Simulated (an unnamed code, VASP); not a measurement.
# WS2 (Tungstenite): VASP beside the unnamed code, part 2 of 2

Wanted: the spread between two codes on one cell, functional and k mesh. The cell is taken from a series of runs on this material, whose earlier steps may have relaxed, scaled, displaced or heated it; both programs get it as it stands.

VASP 6.6.1 and the unnamed code.

So far: The starting structure; VASP: G0W0 gap, HSE06 form with 15 % exact exchange, screening 0.2078 1/A.

### Step 3. The unnamed code: G0W0 gap, HSE06 form with 15 % exact exchange, screening 0.2078 1/A

Level of this step: the unnamed code beside VASP: G0W0 on Kohn-Sham DFT, plane waves, HSE06 form with 15 % exact exchange, screening 0.2078 1/A (unnamed code).

The unnamed code runs on its PAW soft_1 files.

The same cell, functional and mesh now go to the unnamed code, which takes its cutoff from its data sets.

Input file input.yaml:

```yaml
crystal:
  lattice:
    - [3.1532, 0.0, 0.0]
    - [-1.5766, 2.7307513032, 0.0]
    - [0.0, 0.0, 12.323]
  atoms:
    - { symbol: W, position: [0.3333333333, 0.6666666667, 0.25] }
    - { symbol: W, position: [0.6666666667, 0.3333333333, 0.75] }
    - { symbol: S, position: [0.3333333333, 0.6666666667, 0.6225] }
    - { symbol: S, position: [0.6666666667, 0.3333333333, 0.1225] }
    - { symbol: S, position: [0.3333333333, 0.6666666667, 0.8775] }
    - { symbol: S, position: [0.6666666667, 0.3333333333, 0.3775] }
kpoints:
  mp_grid: { grid: [6, 6, 2] }
hamiltonian:
  xc:
    exchange: pbe
    correlation: pbe
    exx: { coeff: 0.15, omega: 0.2078 }
  pseudopotentials: { kind: paw, paw: { folder: soft_1 } }
scf:
  occupations: { method: fixed }
gw:
  n_empty_bands: 442
  ecut_chi: 150.0
  qp_bands: [v2, c2]
  qp_kpoints: band_edges
  screening: { model: contour_deformation }
```

Command:

```
$ dft run input.yaml --threads 4 --pin off --max-ram 138240MiB --backend cuda --events-out ev --progress --plain --runs-dir out --devices 1 --max-vram 26GiB
```

Numbers of over 12 decimals in the logs are rounded to 6 here.

The log of the run:

```text
GPUs: using 1 of 1 available (devices: 1).
Engine: dft, x86_64-unknown-linux-gnu
Pseudopotentials: kind: paw
Pseudopotential: W, paw, valence charge 14, recommended cutoff 420 eV (normal), soft_1/W.paw
Pseudopotential: S, paw, valence charge 6, recommended cutoff 420 eV (normal), soft_1/S.paw
Functional definition: unnamed
  parameter a_1 = 0.15
  parameter omega_1 = 0.2078/angstrom
  exchange = pbe_x + (-a_1)*pbe_x_sr(omega_1) + a_1*exact_x_sr(omega_1)
  correlation = pbe_c
davidson cushion auto → on  (no smearing: the cushion is to keep the highest requested band from converging to the state above it; pin scf.eigensolver.cushion to override)
device memory: the entry about to start is reckoned to put 1.1 GiB on a device that reports 47.0 GiB free (of which the cap on the GPU budget leaves the run 26.0 GiB)
GPU FFT provider: cuFFT
GPU libraries: cuBLAS 13.8.2, cuFFT 12.4.0, cuSOLVER 12.3.4
Crystal: 6 atoms, lattice volume = 106.108 Å³
Basis set: ecut = 420 eV, 2057 PW (Γ)
Bands: 32, of which v1, the nominal top of the filled ones, is band 26 counted from 1 (25 counted from 0)
Symmetry: 24 space group operations
Space group: P63/mmc (ITA 194), of the structure as read, at distance tolerance 4.7e-5 Å
k-points: 14 of 72
Non-local potential: W, projectors of the file, l = 0: 3, l = 1: 2, l = 2: 2, l = 3: 1
Non-local potential: S, projectors of the file, l = 0: 2, l = 1: 2, l = 2: 1
PAW form: soft (Blöchl's): semilocal exchange-correlation on the pseudo side does not see the compensation charge
PAW frozen core: W, regenerated for the run's functional, and the local potential with it (the file was generated under x = pbe(κ = 0.804, μ = 0.219515), c = pbe(β = 0.066725))
PAW frozen core: S, regenerated for the run's functional, and the local potential with it (the file was generated under x = pbe(κ = 0.804, μ = 0.219515), c = pbe(β = 0.066725))
PAW one-centre angular grid: W, 590 points (default); XC on 64 Gauss nodes
PAW one-centre angular grid: S, 110 points (default); XC on 64 Gauss nodes
Initial density: superposition of atomic densities (chi_scale 0.1, normalization cell, long waves kept (reshape's long-wave potential 0.03 eV rms))
Initial wavefunctions: pseudopotential atomic-orbital guess
GPU buffer pool allocated for 51840 grid points (all kernels)
GPU transforms: local potential and band sums: pruned to the plane-wave sphere, on 24×24×90
Functional: x = pbe(κ = 0.804, μ = 0.219515), c = pbe(β = 0.066725), warm-up for x = pbe(κ = 0.804, μ = 0.219515) + 0.15 (exact − pbe) at short range (hse, ω = 0.2078 Å⁻¹), c = pbe(β = 0.066725)
SCF iter   1: F=—  HF=-24385.675343 eV  |F-HF|=—  |Δ(HF+E_count)|=         —  Δρ=4.21e-2  dr2=2.85e0  ethr=1.00e-1  ⟨swp⟩=3.9  Hψ=1368  notcnv=0
preconditioner: auto → none  [insulator: Δε(μ)=0.942 eV  Ē_g=8.644 eV  n_scr=26 (ndim 8)  ℏωp=21.6 eV  f_vac=0.001]
SCF iter   2: F=—  HF=-24385.199676 eV  |F-HF|=—  |Δ(HF+E_count)|=   4.76e-1  Δρ=2.50e-2  dr2=1.72e0  ethr=5.49e-3  ⟨swp⟩=4.1  Hψ=1302  notcnv=0  defer=2
SCF iter   3: F=—  HF=-24385.130338 eV  |F-HF|=—  |Δ(HF+E_count)|=   6.93e-2  Δρ=2.05e-2  dr2=1.30e0  ethr=3.30e-3  ⟨swp⟩=3.6  Hψ=1189  notcnv=0  defer=1
SCF iter   4: F=—  HF=-24384.943378 eV  |F-HF|=—  |Δ(HF+E_count)|=   1.87e-1  Δρ=8.69e-3  dr2=1.37e-1  ethr=2.50e-3  ⟨swp⟩=2.2  Hψ=997  notcnv=0
iter 5 solved again at ethr=5.61e-6 eV; its pass at ethr=2.64e-4 eV (dr2=2.91e-3 eV) is discarded
SCF iter   5: F=—  HF=-24384.926206 eV  |F-HF|=—  |Δ(HF+E_count)|=   1.72e-2  Δρ=1.77e-3  dr2=2.91e-3  ethr=5.61e-6  ⟨swp⟩=3.4  Hψ=2215  notcnv=0
SCF iter   6: F=-24384.925903 eV  HF=-24384.925932 eV  |F-HF|=2.99e-5  |Δ(HF+E_count)|=   2.73e-4  Δρ=3.16e-4  dr2=8.03e-5  ethr=5.59e-6  ⟨swp⟩=2.2  Hψ=997  notcnv=0
SCF 1 stopped early in 6 iterations: F = -24384.925903 eV  dr2 = 8.03e-5
  greatest PAW one-centre occupation: 0.999 electrons in one spin orbital (limit 2), on the W atom at site 1 (counted from 0), in its partial waves of l = 0
device memory: the entry about to start is reckoned to put 1.7 GiB (of the 1.8 GiB reckoned in all, the device holds 0.1 GiB already) on a device that reports 47.0 GiB free (of which the cap on the GPU budget leaves the run 25.9 GiB)
GPU FFT provider: cuFFT
GPU libraries: cuBLAS 13.8.2, cuFFT 12.4.0, cuSOLVER 12.3.4
Initial density: handed on by an earlier stage of this run
Initial wavefunctions: those handed on with the density
GPU buffer pool allocated for 51840 grid points (all kernels)
GPU transforms: local potential and band sums: pruned to the plane-wave sphere, on 24×24×90
Functional: x = pbe(κ = 0.804, μ = 0.219515) + 0.15 (exact − pbe) at short range (hse, ω = 0.2078 Å⁻¹), c = pbe(β = 0.066725)
[...]
Frozen-core exchange: fock
SCF iter   1: F=—  HF=-24387.283730 eV  |F-HF|=—  |Δ(HF+E_count)|=         —  Δρ=2.28e-5  dr2=5.49e-7  ethr=9.41e-8  ⟨swp⟩=3.0  Hψ=1024  notcnv=0
preconditioner: auto → none  [insulator: Δε(μ)=1.284 eV  Ē_g=9.319 eV  n_scr=26 (ndim 8)  ℏωp=21.6 eV  f_vac=0.014]
iter 2 solved again at ethr=8.68e-11 eV; its pass at ethr=9.19e-10 eV (dr2=4.52e-8 eV) is discarded
SCF iter   2: F=-24387.283730 eV  HF=-24387.283730 eV  |F-HF|=3.49e-8  |Δ(HF+E_count)|=   8.03e-8  Δρ=9.80e-6  dr2=5.47e-8  ethr=8.68e-11  ⟨swp⟩=2.0  Hψ=2212  notcnv=0
SCF 3 converged in 2 iterations: F = -24387.283730 eV  dr2 = 5.47e-8
[...]
Exchange-term sweep: 11 of 14 (spin, k) points
Exchange-term sweep: 12 of 14 (spin, k) points
Exchange-term sweep: 13 of 14 (spin, k) points
Exchange-term sweep: 14 of 14 (spin, k) points
G₀W₀ screening: q 1/14
[... further progress lines ...]
hybrid SCF converged: 2 outer / 7 inner (+6 warm-up), last move |dexx| = 9.65e-8 eV, tail = 1.14e-7 eV
Stability not checked: this state was not tested for a lower state beside it, because the functional holds exact exchange (a hybrid, or Hartree-Fock), whose exchange loop this test does not read (fock_operator; see scf.lower_state_search)
Free energy (F): -24387.283730 eV
Frozen-core exchange: fock
Harris-Foulkes:  -24387.283730 eV  (|F-HF|=3.49e-8)
Internal energy: -24387.283730 eV  (E = F + TS)
E sigma→0 (E₀):  -24387.283730 eV
Fermi energy:    11.529327 eV
--- Per-component energies (eV) ---
  E_band       = -426.194898
  E_kinetic    = 1267.496346
  E_local      = -3390.558392  (includes V_loc(G=0)·N_el)
  E_nonlocal   = 89.109141
  E_hartree    = 1407.915402
  E_xc         = -784.929774
  E_vxc        = -699.497857  (∫ρ·V_xc dr)
  E_exx        = -76.070435  (= α·E_x^exact, valence–valence)
  E_paw        = -19621.727726  (= ΣΔE_a)
  E_vpaw       = -356.443222  (= ΣTr[D̂ρ^β])
  E_aug_tail   = 0.000307  (compensation charges beyond the density's cutoff)
  E_ewald      = -3274.764942
  E_core_change = -3.753658  (= ΣΔE_core)
  E_smearing   = -0.000000  (= −TS)
  E_closure    = -0.000000  (closes the sum)
  Σ components = -24387.283730   (vs F -24387.283730, Δ=0.00e0)
--- Band table (eV; the first three rows and the last of 14) ---
  k-point 0: bands = [... 22 lower, 9.1840, 9.8310, 10.2357, 11.5293, 14.2499, 14.2499, 14.2613]
  k-point 1: bands = [... 22 lower, 9.1547, 9.1547, 11.1803, 11.1803, 14.2391, 14.2391, 14.2391]
  k-point 2: bands = [... 22 lower, 9.0003, 9.8874, 10.1805, 10.6333, 13.4451, 13.8956, 14.1074]
  k-point 13: bands = [... 22 lower, 8.1348, 8.1348, 10.8511, 10.8511, 13.1075, 13.1075, 14.5447]
  guard bands above this table: 3 of the run's 32 bands. The solve was not asked for them (output.publish_guard_bands: true or output.eigenvalues: true publishes all)
--- G₀W₀: contour deformation, 7 samples at zero and on the imaginary axis and 1 off it, 72 q-points, 442 empty bands' worth ---
  eigenvalues of the whole cell's RPA ε∞ on this k-mesh (on a slab, of 1 + 4πα/V) = 5.3027, 12.1051, 12.1051; static W/v taken at q = 0 is 0.086771
  bands read: the sum over 468 bands ends inside a degenerate multiplet in 3 slots, whose members it reads at an even weight; the widest, k=1: bands 467 to 470 (counted from 1) at 2/4 each
  gw.qp_kpoints: band_edges: 10 of 14 stored k-points solved, in 1 pass; an edge of the gap read off the rows below is read off those points alone
    valence top: of the k-points left out ik 6 came nearest to being solved in a further pass, in band 26 (counted from 1, as in the quasiparticle table): it holds the edge there only if its correction is more favourable than any solved in that band by at least 1.630 eV; those differ by 0.056 eV
    conduction bottom: of the k-points left out ik 4 came nearest to being solved in a further pass, in band 27 (counted from 1, as in the quasiparticle table): it holds the edge there only if its correction is more favourable than any solved in that band by at least 0.722 eV; those differ by 0.092 eV
    ik  band        ε_KS         Σx   Σc(E_QP)       V_xc       Z   E_QP_lin       E_QP  E_QP is
     0    25     10.2357   -18.2767     0.9337   -17.1812  0.7670    10.0736    10.0740  root
     0    26     11.5293   -19.4983     0.4458   -18.9021  0.7718    11.3787    11.3790  root
     0    27     14.2499   -13.6532    -4.3180   -18.1148  0.7727    14.3938    14.3936  root
     0    28     14.2499   -13.6532    -4.3180   -18.1148  0.7727    14.3938    14.3936  root
     1    25     11.1803   -19.2004     0.6883   -18.3449  0.7720    11.0128    11.0131  root
     1    26     11.1803   -19.2004     0.6883   -18.3449  0.7720    11.0128    11.0131  root
     1    27     14.2391   -13.6216    -4.2860   -18.0428  0.7718    14.3745    14.3743  root
     1    28     14.2391   -13.6216    -4.2860   -18.0428  0.7718    14.3745    14.3743  root
     2    25     10.1805   -18.8505     1.0131   -17.7015  0.7660    10.0444    10.0447  root
     2    26     10.6333   -19.1747     0.8292   -18.2026  0.7695    10.4901    10.4904  root
     2    27     13.4451   -13.1734    -3.9714   -17.1977  0.7748    13.4981    13.4980  root
     2    28     13.8956   -13.9734    -4.0392   -18.1052  0.7662    13.9883    13.9882  root
     3    25     10.5529   -19.2060     0.9360   -18.1213  0.7691    10.4040    10.4043  root
     3    26     10.5529   -19.2060     0.9360   -18.1213  0.7691    10.4040    10.4043  root
     3    27     13.7463   -13.5202    -4.0875   -17.6792  0.7714    13.8180    13.8179  root
     3    28     13.7463   -13.5202    -4.0875   -17.6792  0.7714    13.8180    13.8179  root
     8    25      9.8768   -19.4902     1.1800   -18.1867  0.7637     9.7532     9.7534  root
     8    26      9.9033   -19.5148     1.1540   -18.2493  0.7631     9.7916     9.7918  root
     8    27     12.8138   -12.8601    -3.7662   -16.6828  0.7821    12.8704    12.8703  root
     8    28     13.7161   -14.0660    -4.1890   -18.3621  0.7688    13.8233    13.8231  root
     9    25      9.8959   -19.5108     1.1650   -18.2276  0.7635     9.7775     9.7778  root
     9    26      9.8959   -19.5108     1.1650   -18.2276  0.7635     9.7775     9.7778  root
     9    27     13.2358   -13.3907    -3.9464   -17.4182  0.7777    13.3170    13.3169  root
     9    28     13.2358   -13.3907    -3.9464   -17.4182  0.7777    13.3170    13.3169  root
[...]
12    25     10.7537   -18.5961     0.5112   -17.9245  0.7746    10.5930    10.5933  root
    12    26     10.9706   -19.0784     0.4258   -18.5072  0.7744    10.8251    10.8253  root
    12    27     13.1073   -15.6428    -3.8784   -19.6661  0.7723    13.2524    13.2521  root
    12    28     13.1073   -15.6428    -3.8784   -19.6661  0.7723    13.2524    13.2521  root
    13    25     10.8511   -18.7824     0.4658   -18.1627  0.7747    10.6969    10.6972  root
    13    26     10.8511   -18.7824     0.4658   -18.1627  0.7747    10.6969    10.6972  root
    13    27     13.1075   -15.6478    -3.8783   -19.6712  0.7723    13.2527    13.2524  root
    13    28     13.1075   -15.6478    -3.8783   -19.6712  0.7723    13.2527    13.2524  root
```

Wall time 55 s (1 × NVIDIA H100 80GB HBM3 (shared by up to 3 runs) with 4 threads of AMD EPYC 7R13 (Zen 3), shared host); peak memory 2.1 GiB.

### Step 4. Comparison

Known differences besides the potentials themselves: exact exchange at q = 0 is treated differently, which shows on coarse meshes; VASP keeps PBE cores, the unnamed code makes them for the functional; fixed occupations in the unnamed code, narrow Gaussian smearing in VASP; the cutoff is 420 eV in the unnamed code and 340 eV in VASP; the unnamed code integrates over frequency by contour deformation, VASP on a grid of NOMEGA points; the unnamed code's G0W0 levels solve the quasiparticle equation, VASP's are linearised. Total energies have different zeros and are not compared.

Both answers:

| quantity | unnamed code | VASP | difference |
| --- | --- | --- | --- |
| G0W0 gap on the mesh (eV) | 1.49 | 1.66 | -0.17 |
| Kohn-Sham gap under it (eV) | 1.28 | 1.52 | -0.24 |

VASP's log warns that its frequency grid doesn't suit quasiparticle energies on this mesh.

### Step 5. Summary of results

```yaml
difference_in_g0w0_gap_on_the_mesh_g0w0_gap_hse06_form_with_15_exact_exchange_screening_0p2078_1_a: -0.17 eV
```

**Reading.** The difference in G0W0 gap on the mesh is -0.17 eV (G0W0 gap, HSE06 form with 15 % exact exchange, screening 0.2078 1/A). What causes the difference of the G0W0 gap, HSE06 form with 15 % exact exchange, screening 0.2078 1/A pair stays open here. How closely two codes agree says nothing of how well the functional describes the real material.

### Correction: the share of exact exchange, and the frequency grid

The run discussed here is shown in an earlier part, not in this one.

The two programs did not start from the same functional. The comparison was meant to have 15 % exact exchange, as the headings say and as the unnamed code was given, but the INCAR of VASP's G0W0 run has AEXX = 0.25. That is a valid input, so VASP had no reason to object, and the first comparison says nothing about the programs. The ground state, the empty bands and the GW step all have to be run again with the right share.

The frequency grid needs mending too. The log has this warning:

```text
 -----------------------------------------------------------------------------
|                                                                             |
|           W    W    AA    RRRRR   N    N  II  N    N   GGGG   !!!           |
|           W    W   A  A   R    R  NN   N  II  NN   N  G    G  !!!           |
|           W    W  A    A  R    R  N N  N  II  N N  N  G       !!!           |
|           W WW W  AAAAAA  RRRRR   N  N N  II  N  N N  G  GGG   !            |
|           WW  WW  A    A  R   R   N   NN  II  N   NN  G    G                |
|           W    W  A    A  R    R  N    N  II  N    N   GGGG   !!!           |
|                                                                             |
|     Automatic setting of frequency mesh for GW failed. Frequency mesh       |
|     properly not suitable for determining QP energies. Consider             |
|     increasing number of kpoints.                                           |
|                                                                             |
 -----------------------------------------------------------------------------
```

With NOMEGA = 64 and the range left to VASP, the grid reaches 248 eV, and near 10 eV its points lie 0.76 eV apart. Its first step, 0.86 eV, is too large beside a starting gap of 1.52 eV. The warning suggests more k points, but the grid itself can be refined on the same mesh. Unless CSHIFT is set, fewer frequencies also mean a wider broadening of the response, and a wide broadening shifts the quasiparticle levels.

The rerun takes more frequencies, sets the end of the grid's dense part (OMEGAMAX), and fixes CSHIFT so that grid and broadening can be tested one at a time. After a fresh ground state and empty bands, the GW step runs with these changes:

```diff
-AEXX = 0.25
+AEXX = 0.15
-HFSCREEN = 0.2
+HFSCREEN = 0.2078
-NOMEGA = 64
+NOMEGA = 384
+MAXMEM = 1400
+OMEGAMAX = 30
+CSHIFT = 0.2
```

MAXMEM only caps each rank's memory. Started by `mpirun -np 8 vasp_std`, it gives these band edges in OUTCAR:

```text
 k-point   1 :       0.0000    0.0000    0.0000
  band No.  KS-energies  QP-energies   sigma(KS)   V_xc(KS)     V^pw_x(r,r')   Z            occupation Imag(sigma)
    ...
     26       7.6729       7.5556     -15.5184     -15.3668     -15.9722       0.7735       2.0000       0.0038
    ...
 k-point   5 :       0.1667    0.1667    0.0000
  band No.  KS-energies  QP-energies   sigma(KS)   V_xc(KS)     V^pw_x(r,r')   Z            occupation Imag(sigma)
    ...
     27       8.9592       9.0442     -13.5825     -13.6911      -9.8676       0.7821       0.0000      -0.0412
```

The series that tests it:

| run | NOMEGA | OMEGAMAX (eV) | CSHIFT (eV) | spacing near 10 eV (eV) | grid warning | gap (eV) |
| --- | --- | --- | --- | --- | --- | --- |
| first run | 64 | default | default | 0.76 | yes | 1.659 |
| with AEXX mended | 64 | default | default | 0.75 | yes | 1.578 |
| test | 192 | 30 | 0.4 | 0.30 | no | 1.498 |
| test | 192 | 30 | 0.2 | 0.30 | no | 1.489 |
| rerun | 384 | 30 | 0.2 | 0.15 | no | 1.489 |

Doubling the grid from 192 to 384 points moves the gap by under 1 meV, and the warning is gone. Halving the broadening from 0.4 to 0.2 eV moves it by 10 meV. The rerun is thus converged in the frequency integration to about 0.02 eV. Differences are taken before rounding. The first run was on 8 MPI ranks of AMD EPYC 7R43 (Zen 3), shared host. The new runs used another build of VASP 6.6.1, on 8 MPI ranks of AMD EPYC (Zen 3) in a virtual machine, shared host.

The quasiparticle gap on this mesh is 1.49 eV, not 1.66 eV: the first set-up put it 0.17 eV (11 %) too high. Convergence in the bands, the response cutoff and the k mesh is a separate matter, which this test doesn't settle.

Beside the unnamed code, whose run is unchanged:

| quantity (eV) | unnamed code | VASP, first | VASP, rerun | difference, first | difference, rerun |
| --- | --- | --- | --- | --- | --- |
| G0W0 gap | 1.49 | 1.66 | 1.49 | -0.17 | 0.00 |
| starting gap | 1.28 | 1.52 | 1.29 | -0.24 | 0.00 |

The two programs' G0W0 gaps were 0.17 eV apart, and now agree to 0.01 eV. Most of the first difference came from VASP's set-up.

[Lines on the potential files, build, host, timing and source positions are cut from VASP's logs without a mark.]

[Logs are printed without paths, hosts, clocks, repeated set-up lines and the standing remarks that a program may print on its own settings, such as how far it seeks lower states.]

[Hosts, paths, dates, database ids (printed as entryN), source tags and the programs' standing remarks are cut or masked in the printed files.]

[VASP runs that did not converge can be left out without a line of their own.]
